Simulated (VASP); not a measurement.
# Cu2O (Cuprite) (Pn-3m) in VASP: G0W0 quasiparticle levels with PBE

Aim: the G0W0 quasiparticle levels of Cu2O (Cuprite) with PBE.

Everything below comes from runs of VASP 6.6.1. Logs are shortened: lines on timing, memory, paths and dates and some standing lists are left out, and cuts for length are marked.

## (1) The cell of the first run

The structure is cubic, space group Pn-3m (No. 224). Conventional cell: a = 4.260 Å, b = 4.260 Å, c = 4.260 Å, α = 90.00°, β = 90.00°, γ = 90.00°. Within 2.4 Å of Cu (site symmetry -3m) lie 2 O at 1.84 Å. Within 2.4 Å of O (site symmetry -43m) lie 4 Cu at 1.84 Å.

## (2) G0W0 quasiparticle levels, PBE

Input file POSCAR:

```
Cu2O
1.0
    4.2600000000      0.0000000000      0.0000000000
    0.0000000000      4.2600000000      0.0000000000
    0.0000000000      0.0000000000      4.2600000000
Cu O
4 2
Direct
    0.2500000000      0.2500000000      0.2500000000
    0.2500000000      0.7500000000      0.7500000000
    0.7500000000      0.7500000000      0.2500000000
    0.7500000000      0.2500000000      0.7500000000
    0.0000000000      0.0000000000      0.0000000000
    0.5000000000      0.5000000000      0.5000000000
```

Input file INCAR.step1:

```
PREC     = Accurate       # precision mode
ENCUT    = 500            # plane-wave cutoff, eV
EDIFF    = 1E-8           # SCF threshold, eV
ISMEAR   = 0              # smearing method
SIGMA    = 0.01           # smearing width, eV
LREAL    = False          # projectors in reciprocal space
LASPH    = True           # aspherical terms in the spheres
NELM     = 100            # most SCF steps
ALGO     = Normal         # electronic algorithm
LWAVE    = True           # write WAVECAR
LCHARG   = False          # write CHGCAR
GGA      = PE             # functional
```

Input file INCAR.step2:

```
PREC     = Accurate       # precision mode
ENCUT    = 500            # plane-wave cutoff, eV
EDIFF    = 1E-8           # SCF threshold, eV
ISMEAR   = 0              # smearing method
SIGMA    = 0.01           # smearing width, eV
LREAL    = False          # projectors in reciprocal space
LASPH    = True           # aspherical terms in the spheres
NELM     = 1              # most SCF steps
ALGO     = Exact          # electronic algorithm
LWAVE    = True           # write WAVECAR
LCHARG   = False          # write CHGCAR
GGA      = PE             # functional
NBANDS   = 128            # bands
LOPTICS  = True           # frequency-dependent dielectric function
ISTART   = 1
```

Input file INCAR.step3:

```
PREC     = Accurate       # precision mode
ENCUT    = 500            # plane-wave cutoff, eV
EDIFF    = 1E-8           # SCF threshold, eV
ISMEAR   = 0              # smearing method
SIGMA    = 0.01           # smearing width, eV
LREAL    = False          # projectors in reciprocal space
LASPH    = True           # aspherical terms in the spheres
ALGO     = EVGW0          # electronic algorithm
LWAVE    = False          # write WAVECAR
LCHARG   = False          # write CHGCAR
GGA      = PE             # functional
NELMGW   = 1            
NBANDS   = 128            # bands
ENCUTGW  = 80.0           # cutoff of the response function
NOMEGA   = 48             # frequency points
PRECFOCK = Fast         
ISTART   = 1            
NBANDSGW = 36
```

Input file KPOINTS:

```
Automatic mesh
0
Gamma
  3 3 3
```

Potentials or basis: VASP PAW PBE potentials, release 64 (Cu_GW, O_GW).

Command:

```sh
$ cat potpaw_PBE.64/Cu_GW/POTCAR potpaw_PBE.64/O_GW/POTCAR > POTCAR
$ cp INCAR.step1 INCAR
$ mpirun -np 1 vasp_std > vasp.out
$ cp INCAR.step2 INCAR
$ mpirun -np 1 vasp_std > vasp.out
$ cp INCAR.step3 INCAR
$ mpirun -np 1 vasp_std > vasp.out
```

OUTCAR:

```text
PREC = Accurate
   ENCUT = 500
   EDIFF = 1E-8
   ISMEAR = 0
   LREAL = False
   LASPH = True
   GGA = PE
   NELMGW = 1
   ENCUTGW = 80.0
   PRECFOCK = Fast
   ISTART = 1

 ion  position               nearest neighbor table
   1  0.250  0.250  0.250-   5 1.84   6 1.84
   2  0.250  0.750  0.750-   5 1.84   6 1.84
   3  0.750  0.750  0.250-   5 1.84   6 1.84
   4  0.750  0.250  0.750-   5 1.84   6 1.84
   5  0.000  0.000  0.000-   1 1.84   2 1.84   3 1.84   4 1.84
   6  0.500  0.500  0.500-   1 1.84   2 1.84   3 1.84   4 1.84

  LATTYP: Found a simple cubic cell.
 ALAT       =     4.2600000000

  Lattice vectors:

 A1 = (   4.2600000000,   0.0000000000,   0.0000000000)
 A2 = (   0.0000000000,   4.2600000000,   0.0000000000)
 A3 = (   0.0000000000,   0.0000000000,   4.2600000000)

Analysis of symmetry for initial positions (statically):
=====================================================================
 Subroutine PRICEL returns:
 Original cell was already a primitive cell.

 Routine SETGRP: Setting up the symmetry group for a
 simple cubic supercell.

 Subroutine GETGRP returns: Found 48 space group operations
 (whereof 24 operations were pure point group operations)
 out of a pool of 48 trial point group operations.

The static configuration has the point symmetry T_d .
 The point group associated with its full space group is O_h .

Analysis of symmetry for dynamics (positions and initial velocities):
=====================================================================
 Subroutine PRICEL returns:
 Original cell was already a primitive cell.

 Routine SETGRP: Setting up the symmetry group for a
 simple cubic supercell.

 Subroutine GETGRP returns: Found 48 space group operations
 (whereof 24 operations were pure point group operations)
 out of a pool of 48 trial point group operations.

The dynamic configuration has the point symmetry T_d .
 The point group associated with its full space group is O_h .

 Subroutine INISYM returns: Found 48 space group operations
 (whereof 24 operations are pure point group operations),
 and found     1 'primitive' translations

----------------------------------------------------------------------------------------

                                     Primitive cell

  volume of cell :      77.3088

  direct lattice vectors                    reciprocal lattice vectors
     4.260000000  0.000000000  0.000000000     0.234741784  0.000000000  0.000000000
     0.000000000  4.260000000  0.000000000     0.000000000  0.234741784  0.000000000
     0.000000000  0.000000000  4.260000000     0.000000000  0.000000000  0.234741784

  length of vectors
     4.260000000  4.260000000  4.260000000     0.234741784  0.234741784  0.234741784

  position of ions in fractional coordinates (direct lattice)
     0.250000000  0.250000000  0.250000000
     0.250000000  0.750000000  0.750000000
     0.750000000  0.750000000  0.250000000
     0.750000000  0.250000000  0.750000000
     0.000000000  0.000000000  0.000000000
     0.500000000  0.500000000  0.500000000

  ion indices of the primitive-cell ions
   primitive index   ion index
                 1           1
                 2           2
                 3           3
                 4           4
                 5           5
                 6           6

----------------------------------------------------------------------------------------

 KPOINTS: Automatic mesh

Automatic generation of k-mesh.
 Grid dimensions read from file:
 generate k-points for:    3    3    3

 Generating k-lattice:

  Cartesian coordinates                     Fractional coordinates (reciprocal lattice)
     0.078247261  0.000000000  0.000000000     0.333333333  0.000000000  0.000000000
     0.000000000  0.078247261  0.000000000     0.000000000  0.333333333  0.000000000
     0.000000000  0.000000000  0.078247261     0.000000000  0.000000000  0.333333333

  Length of vectors
     0.078247261  0.078247261  0.078247261

  Shift w.r.t. Gamma in fractional coordinates (k-lattice)
     0.000000000  0.000000000  0.000000000

 Subroutine IBZKPT returns following result:
 ===========================================

 Found      4 irreducible k-points:

 Following reciprocal coordinates:
            Coordinates               Weight
  0.000000  0.000000  0.000000      1.000000
  0.333333  0.000000  0.000000      6.000000
  0.333333  0.333333  0.000000     12.000000
  0.333333  0.333333  0.333333      8.000000
   k-points           NKPTS =      4   k-points in BZ     NKDIM =     27   number of bands    NBANDS=    128
   number of dos      NEDOS =    301   number of ions     NIONS =      6
   total plane-waves  NPLWV =  32768
   dimension x,y,z NGX =    32 NGY =   32 NGZ =   32
   dimension x,y,z NGXF=    64 NGYF=   64 NGZF=   64
   ions per type =               4   2
   NGX,Y,Z   is equivalent  to a cutoff of  12.49, 12.49, 12.49 a.u.
   NGXF,Y,Z  is equivalent  to a cutoff of  24.98, 24.98, 24.98 a.u.
 SYSTEM =  unknown system
   PREC   = accura    normal or accurate (medium, high low for compatibility)
   ISTART =      1    job   : 0-new  1-cont  2-samecut
   ICHARG =      0    charge: 1-file 2-atom 10-const
   ISPIN  =      1    spin polarized calculation?
   LNONCOLLINEAR =      F non collinear calculations
   LSORBIT =      F    spin-orbit coupling
   LASPH  =      T    aspherical Exc in radial PAW
   ENCUT  =  500.0 eV  36.75 Ry    6.06 a.u.   7.77  7.77  7.77*2*pi/ulx,y,z
   NELM   =     60;   NELMIN=  2; NELMDL=  0     # of ELM steps
   EDIFF  = 0.1E-07   stopping-criterion for ELM
   LREAL  =      F    real-space projection
   EDIFFG = 0.1E-06   stopping-criterion for IOM
   NSW    =      0    number of steps for IOM
   IBRION =     -1    ionic relax: 0-MD 1-quasi-New 2-CG
   NFREE  =      0    steps in history (QN), initial steepest desc. (CG)
   ISIF   =      0    stress and relaxation
   ISYM   =      3    0-nonsym 1-usesym 2-fastsym
   POTIM  = 0.5000    time-step for ionic-motion
   TEBEG  =    0.0;   TEEND  =   0.0 temperature during run
   PSTRESS=    0.0 pullay stress
   NELECT =      56.0000    total number of electrons
   NUPDOWN=      -1.0000    fix difference up-down
   EMIN   =  10.00;   EMAX   =-10.00  energy-range for DOS
   EFERMI =   0.00;   METHOD = LEGACY
   ISMEAR =     0;   SIGMA  =   0.01  broadening in eV -4-tet -1-fermi 0-gaus
   EFERMI_NEDOS =   21; number of points for ismear=-14 and -15
   IALGO  =     38    algorithm
   IMIX   =      4    mixing-type and parameters
     AMIX     =   0.40;   BMIX     =  1.00
     AMIX_MAG =   1.60;   BMIX_MAG =  1.00
  volume/ion in A,a.u.               =      12.88        86.95
  Fermi-wavevector in a.u.,A,eV,Ry     =   1.470261  2.778391 29.411289  2.161669
  Thomas-Fermi vector in A             =   2.585540
   LORBIT       =      0    0 simple, 1 ext, 2 COOP (PROOUT), +10 PAW based schemes
   GGA     = PE    functional components
   LHFCALC =     T    Hartree Fock is set to
   PRECFOCK=fast      Normal, Fast or Accurate (Low or Medium for compatibility)
   ENCUT4O =  -1.0   cutoff for four orbital integrals eV
   NKREDX  =     1    reduce k-point grid by
   NKREDY  =     1    reduce k-point grid by
   NKREDZ  =     1    reduce k-point grid by
   AEXX    =    1.0000 exact exchange contribution
   HFSCREEN=    0.0000 screening length (either q_TF or 0.3 A-1)
   HFSCREENC=   0.0000 screening length for correlation (either q_TF or 0.3 A-1)
   ENCUTFOCK=  -1.0 apply spherical cutoff to Coloumb kernel
   IVDW    =     0    specifies the selected vdW correction
   LEPSILON=     F    determine dielectric tensor
   LRPA    =     F    only Hartree local field effects (RPA)
   LRPAFORCE           =     F    calculate RPA forces
   ENCUTGW             =  80.0    cutoff for response function in eV
   ENCUTGWSOFT         =  64.0    soft cutoff for Coulomb kernel in GW response function in eV
   ENCUTLF             =  -1.0    cutoff for local field effects
   NELMGW              =     1    number of iterations in solving QP/BSE equation
   NELMHF              =     1    number of iterations in the inner HF iteration
   NKREDLFX            =     1    NKREDLFY  =   1   NKREDLFZ  =   1
 non-spin polarized calculation
 Gauss-broadening in eV      SIGMA  =   0.01
  energy-cutoff  :      500.00
  volume of cell :       77.31
 maximum number of plane-waves:      1971
 NGX is ok and might be reduce to    32
  NGX = 18; NGY = 18; NGZ = 18
   NGX = 15   NGY = 15   NGZ = 15
 maximum number of plane-waves:       128
 NGX is ok and might be reduce to    14

 QP shifts <psi_nk| G(iteration)W_0 |psi_nk>: iteration 1
 for sc-GW calculations column KS-energies equals QP-energies in previous step
 and V_xc(KS)=  KS-energies - (<T + V_ion + V_H > + <T+V_H+V_ion>^1  + <V_x>^1)

 k-point   1 :       0.0000    0.0000    0.0000
  band No.  KS-energies  QP-energies   sigma(KS)   V_xc(KS)     V^pw_x(r,r')   Z            occupation Imag(sigma)

      1     -16.7627     -17.7861     -20.9439     -19.2700     -30.8394       0.6114       2.0000       1.1340
      2     -16.0235     -17.1660     -21.7092     -19.8985     -31.3124       0.6310       2.0000       1.0134
      3      -3.8466      -3.9596     -17.5975     -17.4242     -24.6727       0.6520       2.0000       0.7981
      4      -3.8466      -3.9596     -17.5975     -17.4242     -24.6727       0.6520       2.0000       0.7981
      5      -3.8466      -3.9596     -17.5975     -17.4242     -24.6727       0.6520       2.0000       0.7981
      6      -1.4609      -1.7982     -12.4835     -11.9726     -17.6530       0.6602       2.0000       0.6345
[... 28 lines left out ...]
     35      12.7133      12.9805      -8.9500      -9.3143      -3.3612       0.7336       0.0000      -0.4612
     36      12.7133      12.9805      -8.9500      -9.3143      -3.3612       0.7336       0.0000      -0.4612

 k-point   2 :       0.3333    0.0000    0.0000
  band No.  KS-energies  QP-energies   sigma(KS)   V_xc(KS)     V^pw_x(r,r')   Z            occupation Imag(sigma)

      1     -16.5764     -17.6285     -21.1444     -19.4349     -30.9685       0.6155       2.0000       1.1033
      2     -16.2057     -17.3209     -21.5294     -19.7517     -31.2084       0.6273       2.0000       1.0461
      3      -3.5599      -3.7201     -17.2352     -16.9910     -23.7180       0.6558       2.0000       0.6423
      4      -3.4677      -3.5498     -17.9639     -17.8383     -24.9147       0.6539       2.0000       0.7304
      5      -3.4677      -3.5498     -17.9639     -17.8383     -24.9147       0.6539       2.0000       0.7304
      6      -2.6367      -2.8784     -16.5781     -16.2230     -22.0346       0.6807       2.0000       0.4566
[... 28 lines left out ...]
     35      11.0744      11.5130     -10.6731     -11.2499      -5.5593       0.7605       0.0000      -0.4316
     36      11.3761      11.6402     -10.1918     -10.5441      -5.3024       0.7498       0.0000      -0.4004

 k-point   3 :       0.3333    0.3333    0.0000
  band No.  KS-energies  QP-energies   sigma(KS)   V_xc(KS)     V^pw_x(r,r')   Z            occupation Imag(sigma)

      1     -16.4712     -17.5442     -21.2690     -19.5417     -31.0583       0.6212       2.0000       1.0865
      2     -16.2848     -17.3835     -21.4638     -19.7027     -31.1814       0.6238       2.0000       1.0582
      3      -3.9313      -4.0659     -16.8475     -16.6408     -23.2824       0.6512       2.0000       0.6650
      4      -3.6304      -3.7532     -16.9712     -16.7842     -23.2340       0.6565       2.0000       0.6240
      5      -2.9874      -3.1707     -17.7195     -17.4430     -24.2518       0.6632       2.0000       0.6111
      6      -2.7930      -2.8919     -18.3810     -18.2317     -25.0193       0.6627       2.0000       0.5962
[... 28 lines left out ...]
     35      10.5848      10.9897     -10.1279     -10.6764      -5.0337       0.7383       0.0000      -0.3325
     36      11.8881      12.1419     -10.4735     -10.8110      -5.3717       0.7520       0.0000      -0.5276

 k-point   4 :       0.3333    0.3333    0.3333
  band No.  KS-energies  QP-energies   sigma(KS)   V_xc(KS)     V^pw_x(r,r')   Z            occupation Imag(sigma)

      1     -16.5234     -17.5743     -21.2924     -19.5848     -31.1342       0.6154       2.0000       1.0920
      2     -16.1985     -17.3196     -21.5040     -19.7225     -31.1700       0.6293       2.0000       1.0428
      3      -3.7130      -3.8130     -17.4215     -17.2680     -24.1151       0.6512       2.0000       0.6943
      4      -3.7130      -3.8130     -17.4215     -17.2680     -24.1151       0.6512       2.0000       0.6943
      5      -3.6484      -3.8036     -16.9185     -16.6815     -23.1925       0.6546       2.0000       0.6162
      6      -2.3614      -2.5464     -18.1548     -17.8783     -24.5082       0.6693       2.0000       0.5209
[... 28 lines left out ...]
     35      12.6153      13.2163     -10.9388     -11.7388      -5.5291       0.7513       0.0000      -0.4955
     36      13.0853      13.9557     -11.2461     -12.4104      -5.5301       0.7476       0.0000      -0.5757
```

It took 7.2 min on 1 thread of Intel Xeon 8259CL, shared host; peak memory 0.7 GiB.

What came out:

```yaml
Band_gap_on_the_k_mesh_mean-field_level: 0.54 eV, direct
Quasiparticle_gap: 1.45 eV
Least_direct_quasiparticle_gap: 1.45 eV
```

Caveat: the k points lie up to 0.49 Å⁻¹ apart; screening cutoff and mesh are small and nothing is extrapolated, so the quasiparticle values aren't converged.

Checking the settings:

The output of the VASP run above holds a warning:

```
Automatic setting of frequency mesh for GW failed. Frequency mesh
properly not suitable for determining QP energies. Consider
increasing number of kpoints.
```

The frequency grid, with NOMEGA = 48 and OMEGAMAX left to VASP, is too coarse for a Kohn–Sham gap of 0.54 eV. The warning speaks of k-points, but it appears when OMEGAMAX/NOMEGA is more than about half the Kohn–Sham gap, and a denser frequency grid ends it on the same k mesh.

The run was repeated with these lines in the INCAR, and nothing else changed:

```
NOMEGA = 128
OMEGAMAX = 30
```

The warning no longer appears. A third run, with NOMEGA = 224, tests whether that is enough.

|  | first run | second run | third run |
| --- | --- | --- | --- |
| quasiparticle gap (eV) | 1.45 | 1.42 | 1.40 |

Here the coarse grid did little harm: the three gaps lie within 0.05 eV. That could only be known by checking. The k mesh, the bands and the response cutoff are unchanged, so this says nothing about their convergence.

All runs used VASP 6.6.1, the later ones in a build with local bug fixes that don't change this comparison. The second took 164 s on one core of an Intel Xeon 6975P-C, on a shared host.
